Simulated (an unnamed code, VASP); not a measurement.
# Mg3B: VASP beside the unnamed code

```xyz
4
Lattice="3.9369 0.0000 0.0000 0.0000 3.9369 0.0000 0.0000 0.0000 3.9369" Properties=species:S:1:pos:R:3 pbc="T T T"
Mg    0.0000    1.9684    1.9684
Mg    1.9684    0.0000    1.9684
Mg    1.9684    1.9684    0.0000
B     0.0000    0.0000    0.0000
```

Alike in both runs: task relaxation of cell and atoms; functional PBE; k mesh 4 × 4 × 4; occupations gaussian, width 0.1 eV; no spin polarisation.

```csv
,VASP,unnamed code
version,VASP 6.6.1,unnamed code
potentials or method,"VASP PAW PBE potentials, release 64 (Mg, B)","scalar-relativistic, plane waves, PAW"
plane-wave cutoff (eV),600,420
valence electrons in the cell,9,33
```

VASP gave:

```
gap on the k mesh at the Fermi level, each at its own relaxed structure (eV) : none
relaxed volume (Å³/atom)                                                     : 16.54
relaxed cell length with the largest relative difference (Å)                 : 4.044
energy change over the relaxation (meV/atom)                                 : -20
```

**Question.** What did the unnamed code give for the same quantities?

**Answer.** gap on the k mesh at the Fermi level, each at its own relaxed structure (eV): none; relaxed volume (Å³/atom): 16.58; relaxed cell length with the largest relative difference (Å): 4.047; energy change over the relaxation (meV/atom): -21.

A gap of «none» marks a metal or a gap that the smearing closes. The two sets of potentials don't hold the same shells in valence.

Caveats: the k mesh is coarse (spacing up to 0.40 Å⁻¹), so the values aren't converged; the bands computed are all filled at some k points, so no gap is given.

Run times:

|  | VASP | unnamed code |
| --- | --- | --- |
| wall time | not given | 1.6 s |
| run on | 1 core | 1 thread |
| processor | AMD EPYC 7R43 (Zen 3) | Intel Xeon 6975P-C (Granite Rapids) |
| launch command | `mpirun -np 1 vasp_std > vasp.out` | `dft run input.yaml --threads 1 --pin off --max-ram 2560MiB --backend cpu --events-out ev --progress --plain --runs-dir out` |

Each time is that of a single run on a shared host, so it is rough. The unnamed code's time covers its whole relaxation, of 3 steps. The unnamed code was a development build. These times show the scale of the cost.

A second look at the settings:

There is a warning in the output of the VASP run above:

```
Your highest band is occupied at some k-points! Unless you are
performing a calculation for an insulator or semiconductor, without
unoccupied bands, you have included TOO FEW BANDS!! Please increase
the parameter NBANDS in file INCAR to ensure that the highest band
is unoccupied at all k-points. It is always recommended to include
a few unoccupied bands to accelerate the convergence of
molecular-dynamics runs (even for insulators or semiconductors),
since the presence of unoccupied bands improves wavefunction
prediction and helps to suppress 'band-crossings'.
```

With 8 bands the highest one wasn't always empty. A run without an empty band can't tell whether further states should be occupied, and if they should, its results are off.

The run was repeated with this line in the INCAR, and nothing else changed:

```
NBANDS = 14
```

The warning no longer appears.

|  | first run | second run |
| --- | --- | --- |
| relaxed volume per atom (Å³) | 16.54 | 16.54 |
| relaxed length of the first cell vector (Å) | 4.044 | 4.044 |

Here the values hardly move, which could only be known by checking.

Both runs used VASP 6.6.1, the later one in a build with local bug fixes.
